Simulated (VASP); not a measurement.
# Al2As5 (P-6m2) in VASP: relaxation of cell and atoms with PBE

Aim: the relaxation of cell and atoms of Al2As5 with PBE.

Program: VASP 6.6.1. These are calculated values, not measurements. Logs are shortened: lines on timing, memory, paths and dates and some standing lists are left out, and cuts for length are marked.

### Step 1. The cell of the first run

It takes space group P-6m2 (No. 187, hexagonal). The conventional cell has a = 5.515 Å, b = 5.515 Å, c = 5.571 Å, α = 90.00°, β = 90.00°, γ = 120.00°. Within 4.0 Å of Al (site symmetry -6m2) lie 12 As at 3.05 to 3.18 Å. Within 3.7 Å of Al (site symmetry -6m2) lie 8 As at 2.78 to 2.79 Å. Within 2.9 Å of As (site symmetry mm2) lie 2 As at 2.17 Å and 2 Al at 2.78 Å. Within 4.3 Å of As (site symmetry -6m2) lie 9 As at 3.18 to 3.39 Å and 9 Al at 3.18 to 4.23 Å. As (site symmetry -6m2) has 5 Al at 2.79 to 3.18 Å and 3 As at 3.18 Å within 3.7 Å.

The cell was generated, and may not be a known phase.

### Step 2. Relaxation of cell and atoms, PBE

Contents of INCAR:

```
PREC = Accurate
ENCUT = 500
EDIFF = 1E-7
ISMEAR = 0
SIGMA = 0.2
LREAL = F
LASPH = T
NELM = 120
ALGO = Normal
ISIF = 3
LWAVE = F
LCHARG = F
GGA = PE
IBRION = 2
NSW = 36
EDIFFG = -0.08
GGA_COMPAT = F
NELMIN = 4
```

Contents of KPOINTS:

```
Automatic mesh
0
Gamma
  4 4 3
```

Contents of POSCAR:

```
Al2As5
1.0
    5.5146508000      0.0000000000      0.0000000000
   -2.7573254000      4.7758276900      0.0000000000
    0.0000000000      0.0000000000      5.5714625000
Al As
2 5
Direct
    0.6666666700      0.3333333300      0.5000000000
    0.0000000000      0.0000000000      0.0000000000
    0.5354927900      0.4645072100      0.0000000000
    0.5354927900      0.0709855800      0.0000000000
    0.9290144200      0.4645072100      0.0000000000
    0.3333333300      0.6666666700      0.5000000000
    0.0000000000      0.0000000000      0.5000000000
```

Potentials or basis: VASP PAW PBE potentials, release 64 (Al, As).

Run with:

```console
> cat potpaw_PBE.64/Al/POTCAR potpaw_PBE.64/As/POTCAR > POTCAR
> mpirun -np 1 vasp_std > vasp.out
```

OUTCAR:

```text
PREC = Accurate
   ENCUT = 500
   EDIFF = 1E-7
   ISMEAR = 0
   LREAL = F
   LASPH = T
   NELM = 120
   ISIF = 3
   GGA = PE
   IBRION = 2
   NSW = 36
   EDIFFG = -0.08
   NELMIN = 4

 ion  position               nearest neighbor table
   1  0.667  0.333  0.500-   5 3.05   5 3.05   4 3.05   4 3.05   3 3.05   3 3.05
   2  0.000  0.000  0.000-   4 2.78   4 2.78   3 2.78   5 2.78   3 2.78   5 2.78   7 2.79   7 2.79

   3  0.535  0.465  0.000-   5 2.17   4 2.17   2 2.78   2 2.78   1 3.05   1 3.05
   4  0.535  0.071  0.000-   3 2.17   5 2.17   2 2.78   2 2.78   1 3.05   1 3.05
   5  0.929  0.465  0.000-   3 2.17   4 2.17   2 2.78   2 2.78   1 3.05   1 3.05
   6  0.333  0.667  0.500-
   7  0.000  0.000  0.500-   2 2.79   2 2.79

  LATTYP: Found a hexagonal cell.
 ALAT       =     5.5146508000
 C/A-ratio  =     1.0103019578

  Lattice vectors:

 A1 = (   5.5146508000,   0.0000000000,   0.0000000000)
 A2 = (  -2.7573254000,   4.7758276900,   0.0000000000)
 A3 = (   0.0000000000,   0.0000000000,   5.5714625000)

Analysis of symmetry for initial positions (statically):
=====================================================================
 Subroutine PRICEL returns:
 Original cell was already a primitive cell.

 Routine SETGRP: Setting up the symmetry group for a
 hexagonal supercell.

 Subroutine GETGRP returns: Found 12 space group operations
 (whereof 12 operations were pure point group operations)
 out of a pool of 24 trial point group operations.

The static configuration has the point symmetry D_3h.

Analysis of symmetry for dynamics (positions and initial velocities):
=====================================================================
 Subroutine PRICEL returns:
 Original cell was already a primitive cell.

 Routine SETGRP: Setting up the symmetry group for a
 hexagonal supercell.

 Subroutine GETGRP returns: Found 12 space group operations
 (whereof 12 operations were pure point group operations)
 out of a pool of 24 trial point group operations.

The dynamic configuration has the point symmetry D_3h.

 Subroutine INISYM returns: Found 12 space group operations
 (whereof 12 operations are pure point group operations),
 and found     1 'primitive' translations

----------------------------------------------------------------------------------------

                                     Primitive cell

  volume of cell :     146.7357

  direct lattice vectors                    reciprocal lattice vectors
     5.514650800  0.000000000  0.000000000     0.181335145  0.104693894  0.000000000
    -2.757325400  4.775827690  0.000000000     0.000000000  0.209387789  0.000000000
     0.000000000  0.000000000  5.571462500     0.000000000  0.000000000  0.179486086

  length of vectors
     5.514650800  5.514650804  5.571462500     0.209387789  0.209387789  0.179486086

  position of ions in fractional coordinates (direct lattice)
     0.666666670  0.333333330  0.500000000
     0.000000000  0.000000000  0.000000000
     0.535492790  0.464507210  0.000000000
     0.535492790  0.070985580  0.000000000
     0.929014420  0.464507210  0.000000000
     0.333333330  0.666666670  0.500000000
     0.000000000  0.000000000  0.500000000

  ion indices of the primitive-cell ions
   primitive index   ion index
                 1           1
                 2           2
                 3           3
                 4           4
                 5           5
                 6           6
                 7           7

----------------------------------------------------------------------------------------

 KPOINTS: Automatic mesh

Automatic generation of k-mesh.
 Grid dimensions read from file:
 generate k-points for:    4    4    3

 Generating k-lattice:

  Cartesian coordinates                     Fractional coordinates (reciprocal lattice)
     0.045333786  0.026173474  0.000000000     0.250000000  0.000000000  0.000000000
     0.000000000  0.052346947  0.000000000     0.000000000  0.250000000  0.000000000
     0.000000000  0.000000000  0.059828695     0.000000000  0.000000000  0.333333333

  Length of vectors
     0.052346947  0.052346947  0.059828695

  Shift w.r.t. Gamma in fractional coordinates (k-lattice)
     0.000000000  0.000000000  0.000000000

 Subroutine IBZKPT returns following result:
 ===========================================

 Found      8 irreducible k-points:

 Following reciprocal coordinates:
            Coordinates               Weight
  0.000000  0.000000  0.000000      1.000000
  0.250000  0.000000  0.000000      6.000000
  0.500000  0.000000  0.000000      3.000000
  0.250000  0.250000  0.000000      6.000000
  0.000000  0.000000  0.333333      2.000000
  0.250000  0.000000  0.333333     12.000000
  0.500000  0.000000  0.333333      6.000000
  0.250000  0.250000  0.333333     12.000000
   k-points           NKPTS =      8   k-points in BZ     NKDIM =      8   number of bands    NBANDS=     19
   number of dos      NEDOS =    301   number of ions     NIONS =      7
   total plane-waves  NPLWV =  67200
   dimension x,y,z NGX =    40 NGY =   40 NGZ =   42
   dimension x,y,z NGXF=    80 NGYF=   80 NGZF=   84
   ions per type =               2   5
   NGX,Y,Z   is equivalent  to a cutoff of  12.06, 12.06, 12.53 a.u.
   NGXF,Y,Z  is equivalent  to a cutoff of  24.12, 24.12, 25.06 a.u.
 SYSTEM =  unknown system
   PREC   = accura    normal or accurate (medium, high low for compatibility)
   ISTART =      0    job   : 0-new  1-cont  2-samecut
   ICHARG =      2    charge: 1-file 2-atom 10-const
   ISPIN  =      1    spin polarized calculation?
   LNONCOLLINEAR =      F non collinear calculations
   LSORBIT =      F    spin-orbit coupling
   LASPH  =      T    aspherical Exc in radial PAW
   ENCUT  =  500.0 eV  36.75 Ry    6.06 a.u.  10.05 10.05 10.16*2*pi/ulx,y,z
   NELM   =    120;   NELMIN=  4; NELMDL= -5     # of ELM steps
   EDIFF  = 0.1E-06   stopping-criterion for ELM
   LREAL  =      F    real-space projection
   EDIFFG = -.8E-01   stopping-criterion for IOM
   NSW    =     36    number of steps for IOM
   IBRION =      2    ionic relax: 0-MD 1-quasi-New 2-CG
   NFREE  =      1    steps in history (QN), initial steepest desc. (CG)
   ISIF   =      3    stress and relaxation
   ISYM   =      2    0-nonsym 1-usesym 2-fastsym
   POTIM  = 0.5000    time-step for ionic-motion
   TEBEG  =    0.0;   TEEND  =   0.0 temperature during run
   PSTRESS=    0.0 pullay stress
   NELECT =      31.0000    total number of electrons
   NUPDOWN=      -1.0000    fix difference up-down
   EMIN   =  10.00;   EMAX   =-10.00  energy-range for DOS
   EFERMI =   0.00;   METHOD = LEGACY
   ISMEAR =     0;   SIGMA  =   0.20  broadening in eV -4-tet -1-fermi 0-gaus
   EFERMI_NEDOS =   21; number of points for ismear=-14 and -15
   IALGO  =     38    algorithm
   IMIX   =      4    mixing-type and parameters
     AMIX     =   0.40;   BMIX     =  1.00
     AMIX_MAG =   1.60;   BMIX_MAG =  1.00
  volume/ion in A,a.u.               =      20.96       141.46
  Fermi-wavevector in a.u.,A,eV,Ry     =   0.975027  1.842534 12.934762  0.950678
  Thomas-Fermi vector in A             =   2.105534
   LORBIT       =      0    0 simple, 1 ext, 2 COOP (PROOUT), +10 PAW based schemes
   GGA     = PE    functional components
   LHFCALC =     F    Hartree Fock is set to
   AEXX    =    0.0000 exact exchange contribution
   IVDW    =     0    specifies the selected vdW correction
   LEPSILON=     F    determine dielectric tensor
   LRPA    =     F    only Hartree local field effects (RPA)
 conjugate gradient relaxation of ions
 non-spin polarized calculation
 Gauss-broadening in eV      SIGMA  =   0.20
  energy-cutoff  :      500.00
  volume of cell :      146.74
 maximum number of plane-waves:      3759
   NGX = 21   NGY = 21   NGZ = 21

--------------------------------------- Ionic step        1  -------------------------------------------

 number of electron      31.0000001 magnetization

 Free energy of the ion-electron system (eV)
  ---------------------------------------------------
  ext. energy  EPLUGINS =         0.00000000
  ---------------------------------------------------
  free energy    TOTEN  =       -25.80769560 eV

  energy without entropy =      -25.70320130  energy(sigma->0) =      -25.75544845

------------------------ aborting loop because EDIFF is reached ----------------------------------------

  FORCE on cell =-STRESS in cart. coord.  units (eV):
  Direction    XX          YY          ZZ          XY          YZ          ZX
  --------------------------------------------------------------------------------------
  -------------------------------------------------------------------------------------
  Total       13.0056092     13.0056092     -4.3305625      0.0000000      0.0000000      0.0000000
  in kB      142.0055777    142.0055780    -47.2845229      0.0000000      0.0000000      0.0000000
  external PRESSURE =      78.9088776 kB  Pullay stress =       0.0000000 kB
[... 26 lines left out ...]
  energy  without entropy=      -25.7032012993  energy(sigma->0) =      -25.75544845

--------------------------------------- Ionic step        2  -------------------------------------------

 number of electron      31.0000002 magnetization

 E-fermi :   4.1317     XC(G=0):  -9.4302

 val. band max:        4.1295592821   @ k =   0.5000   0.0000   0.3333
 cond. band min:       4.3069898556   @ k =   0.2500   0.2500   0.0000
 fundamental gap:      0.1774305735
 Fermi energy:         4.1317313971

 k-point     1 :       0.0000    0.0000    0.0000
  band No.  band energies     occupation
      1      -8.9027      2.00000
      2      -6.0080      2.00000
      3      -5.4529      2.00000
      4      -5.3240      2.00000
      5      -5.3240      2.00000
      6      -1.3610      2.00000
[... 11 lines left out ...]
     18       3.7197      1.99643
     19       4.4153      0.04494
[... 190 lines left out ...]
  energy  without entropy=      -27.7612103787  energy(sigma->0) =      -27.78597000

--------------------------------------- Ionic step        3  -------------------------------------------

 number of electron      30.9999997 magnetization

 E-fermi :   4.6938     XC(G=0):  -9.6968

 val. band max:        4.5939852243   @ k =   0.2500   0.2500   0.0000
 cond. band min:       4.7016798995   @ k =   0.5000   0.0000   0.0000
 fundamental gap:      0.1076946752
 Fermi energy:         4.6937814148

 k-point     1 :       0.0000    0.0000    0.0000
  band No.  band energies     occupation
      1      -8.7844      2.00000
      2      -6.0197      2.00000
      3      -4.7979      2.00000
      4      -4.5539      2.00000
      5      -4.5539      2.00000
      6      -0.9784      2.00000
[... 11 lines left out ...]
     18       4.3091      1.99347
     19       4.4482      1.91754
[... 313 lines left out ...]
  energy  without entropy=      -29.1522695041  energy(sigma->0) =      -29.16971426

--------------------------------------- Ionic step        7  -------------------------------------------

 number of electron      31.0000005 magnetization

 Free energy of the ion-electron system (eV)
  ---------------------------------------------------
  ext. energy  EPLUGINS =         0.00000000
  ---------------------------------------------------
  free energy    TOTEN  =       -29.19817284 eV

  energy without entropy =      -29.16034248  energy(sigma->0) =      -29.17925766

 E-fermi :   6.4709     XC(G=0): -10.4010

 val. band max:        6.3789054294   @ k =   0.2500   0.0000   0.0000
 cond. band min:       6.4718507003   @ k =   0.5000   0.0000   0.0000
 fundamental gap:      0.0929452710
 Fermi energy:         6.4709284915

 k-point     1 :       0.0000    0.0000    0.0000
  band No.  band energies     occupation
      1      -8.1801      2.00000
      2      -4.3625      2.00000
      3      -3.3473      2.00000
      4      -3.1181      2.00000
      5      -3.1181      2.00000
      6      -0.1779      2.00000
[... 11 lines left out ...]
     18       5.6763      2.00000
     19       6.2014      1.94336
[... 186 lines left out ...]
  FREE ENERGIE OF THE ION-ELECTRON SYSTEM (eV)
  ---------------------------------------------------
  free  energy   TOTEN  =       -29.1981728434 eV

  energy  without entropy=      -29.1603424828  energy(sigma->0) =      -29.17925766

 reached required accuracy - stopping structural energy minimisation
```

Wall time 2 min (1 thread of Intel Xeon 8481C, shared host); peak memory 0.25 GiB.

Results:

```
Free energy                           : -29.1982 eV
Relaxed volume                        : 19.02 Å³/atom
Relaxed cell                          : a = 5.513 Å, b = 5.513 Å, c = 5.059 Å, α = 90.00°, β = 90.00°, γ = 120.00°
Space group after relaxing (to 0.1 Å) : P-6m2 (No. 187)
Energy gained by relaxing             : 484.4 meV/atom
Ionic steps                           : 7
Pressure after relaxing               : 0.5 GPa
Largest force after relaxing          : 0.042 eV/Å
```

Forces in eV/Å, atoms in the order of the input:
```
Al   0.000  0.000  0.000
Al   0.000  0.000  0.000
As  -0.036  0.021  0.000
As   0.000 -0.042  0.000
As   0.036  0.021  0.000
As   0.000  0.000  0.000
As   0.000  0.000  0.000
```

Step by step:
```csv
step,energy change (eV),largest force (eV/Å),pressure (GPa),volume (Å³)
1,0.0000,8.6332,7.89,146.74
2,-2.0030,0.0535,-10.13,169.02
3,-2.5029,0.7325,-7.88,157.86
4,-3.3283,0.4563,-2.05,138.22
5,-3.3796,0.2561,0.52,133.21
6,-3.3795,0.2338,0.79,132.74
7,-3.3905,0.0421,0.51,133.16
```

Final structure:
```
Al As
1.0
     5.51332    0.00000    0.00000
    -2.75666    4.77467    0.00000
     0.00000    0.00000    5.05859
Al As
2 5
Direct
  0.66667 0.33333 0.50000
  0.00000 0.00000 0.00000
  0.50052 0.49948 0.00000
  0.50052 0.00105 0.00000
  0.99895 0.49948 0.00000
  0.33333 0.66667 0.50000
  0.00000 0.00000 0.50000
```

Levels at points of the mesh, in eV from the Fermi level:
```tsv
k point	band 12	band 13	band 14	band 15	band 16	band 17	band 18	band 19
(0.00, 0.00, 0.00)	-1.92	-1.92	-1.05	-0.80	-0.80	-0.79	-0.79	-0.27
(0.50, 0.00, 0.00)	-2.52	-2.32	-1.70	-1.70	-1.17	0.00	1.16	1.73
```

Caveat: the k points lie up to 0.41 Å⁻¹ apart in the final cell; the highest band isn't always empty, so the run may have too few bands; the relaxation stopped at a loose force limit of 0.08 eV/Å, so its end isn't a converged minimum.

A second look at the settings:

There is a warning in the output of the VASP run above:

```
Your highest band is occupied at some k-points! Unless you are
performing a calculation for an insulator or semiconductor, without
unoccupied bands, you have included TOO FEW BANDS!! Please increase
the parameter NBANDS in file INCAR to ensure that the highest band
is unoccupied at all k-points. It is always recommended to include
a few unoccupied bands to accelerate the convergence of
molecular-dynamics runs (even for insulators or semiconductors),
since the presence of unoccupied bands improves wavefunction
prediction and helps to suppress 'band-crossings'.
```

With 19 bands the highest one wasn't always empty. A run without an empty band can't tell whether further states should be occupied, and if they should, its results are off.

The run was repeated with this line in the INCAR, and nothing else changed:

```
NBANDS = 27
```

The warning no longer appears.

|  | first run | second run |
| --- | --- | --- |
| energy per atom, σ → 0 (eV) | -4.1685 | -4.1685 |
| relaxed volume per atom (Å³) | 19.02 | 19.02 |
| relaxed length of the first cell vector (Å) | 5.513 | 5.513 |
| relaxed length of the third cell vector (Å) | 5.059 | 5.059 |

Here the values hardly move, which could only be known by checking.

Both runs used VASP 6.6.1, the later one in a build with local bug fixes. The second took 144 s on one core of an Intel Xeon 6975P-C, on a shared host.
